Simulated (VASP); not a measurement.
# InP: G0W0 on PBE, by volume over the given one and cell

InP, F-43m (no. 216), 2 atoms in the cell. PBE, GW; PAW potentials In_d_GW, P_GW (PBE set).

| Volume over the given one | Cell | Quasiparticle gap on the mesh (eV) | Gap of the starting point on the mesh (eV) | Quasiparticle gap at the zone centre (eV) | Starting gap at the zone centre (eV) | Correction of the gap between the band edges on the mesh (eV) | Time (s) |
|---|---|---|---|---|---|---|---|
| 0.94 | scale = 0.94 | 1.65 | 1.03 | 1.65 | 1.03 | 0.62 | 49 |
| 0.97 | scale = 0.97 | 1.45 | 0.86 | 1.45 | 0.86 | 0.59 | 48 |
| 1 | as given | 1.26 | 0.69 | 1.26 | 0.69 | 0.56 | 57 |
| 1.03 | scale = 1.03 | 1.06 | 0.53 | 1.06 | 0.53 | 0.53 | 54 |

Limits: spin-orbit coupling is left out, which changes the gap somewhat with In; the mesh is coarse: the screening isn't converged, and the gap may still move by about 0.1 eV.

## Input of the first row

INCAR.step1:
```
PREC = Accurate
ENCUT = 350
ISMEAR = 0
SIGMA = 0.05
LASPH = T
LREAL = F
GGA = PE
ALGO = Normal
EDIFF = 1E-8
NELM = 150
LWAVE = T
LCHARG = F
KPAR = 4
```

INCAR.step2, as INCAR.step1 but for:
```
- ALGO = Normal
- NELM = 150
+ ALGO = Exact
+ NELM = 1
+ ISTART = 1
+ NBANDS = 224
+ LOPTICS = T
```

INCAR.step3:
```
PREC = Accurate
ENCUT = 350
ISMEAR = 0
SIGMA = 0.05
LASPH = T
LREAL = F
GGA = PE
ALGO = EVGW0
NBANDS = 224
NBANDSGW = 13
ENCUTGW = 160
NOMEGA = 96
PRECFOCK = Fast
ISTART = 1
LWAVE = F
LCHARG = F
NELMGW = 1
OMEGAMAX = 30
KPAR = 4
```

KPOINTS:
```
k-points
0
Gamma
  4 4 4
```

POSCAR:
```
InP
1.0
    0.0000000000      2.8706770916      2.8706770916
    2.8706770916      0.0000000000      2.8706770916
    2.8706770916      2.8706770916      0.0000000000
In P
1 1
Direct
    0.0000000000      0.0000000000      0.0000000000
    0.7500000000      0.7500000000      0.7500000000
```

Commands (each step's output is kept before the next begins):
```
cat potpaw_PBE.64/In_d_GW/POTCAR potpaw_PBE.64/P_GW/POTCAR > POTCAR
cp INCAR.step1 INCAR
mpirun -np 4 vasp_std > vasp.out
cp INCAR.step2 INCAR
mpirun -np 4 vasp_std > vasp.out
cp INCAR.step3 INCAR
mpirun -np 4 vasp_std > vasp.out
```

VASP 6.6.1 took 49 s on 4 cores (Intel Xeon 6975P-C (Granite Rapids)), a shared host.

Checking the settings:

The output of one of the VASP runs behind these results (InP, GW on PBE, 4×4×4 mesh) holds a warning:

```
Automatic setting of frequency mesh for GW failed. Frequency mesh
properly not suitable for determining QP energies. Consider
increasing number of kpoints.
```

The frequency grid, with NOMEGA = 96 and OMEGAMAX = 30, is too coarse for a Kohn–Sham gap of 0.53 eV. The warning speaks of k-points, but it appears when OMEGAMAX/NOMEGA is more than about half the Kohn–Sham gap, and a denser frequency grid ends it on the same k mesh.

The run was repeated with this line in the INCAR, all else as before:

```
NOMEGA = 192
```

The warning no longer appears. A third run, with NOMEGA = 288, tests whether that is enough.

|  | first run | second run | third run |
| --- | --- | --- | --- |
| quasiparticle gap (eV) | 1.06 | 1.02 | 1.01 |

Here the coarse grid did little harm: the three gaps lie within 0.05 eV. That could only be known by checking. The k mesh, the bands and the response cutoff are unchanged, so this says nothing about their convergence.

All runs used VASP 6.6.1, the later ones in a build with local bug fixes that don't change this comparison. The second took 284 s on one core of an Intel Xeon 6975P-C, on a shared host.
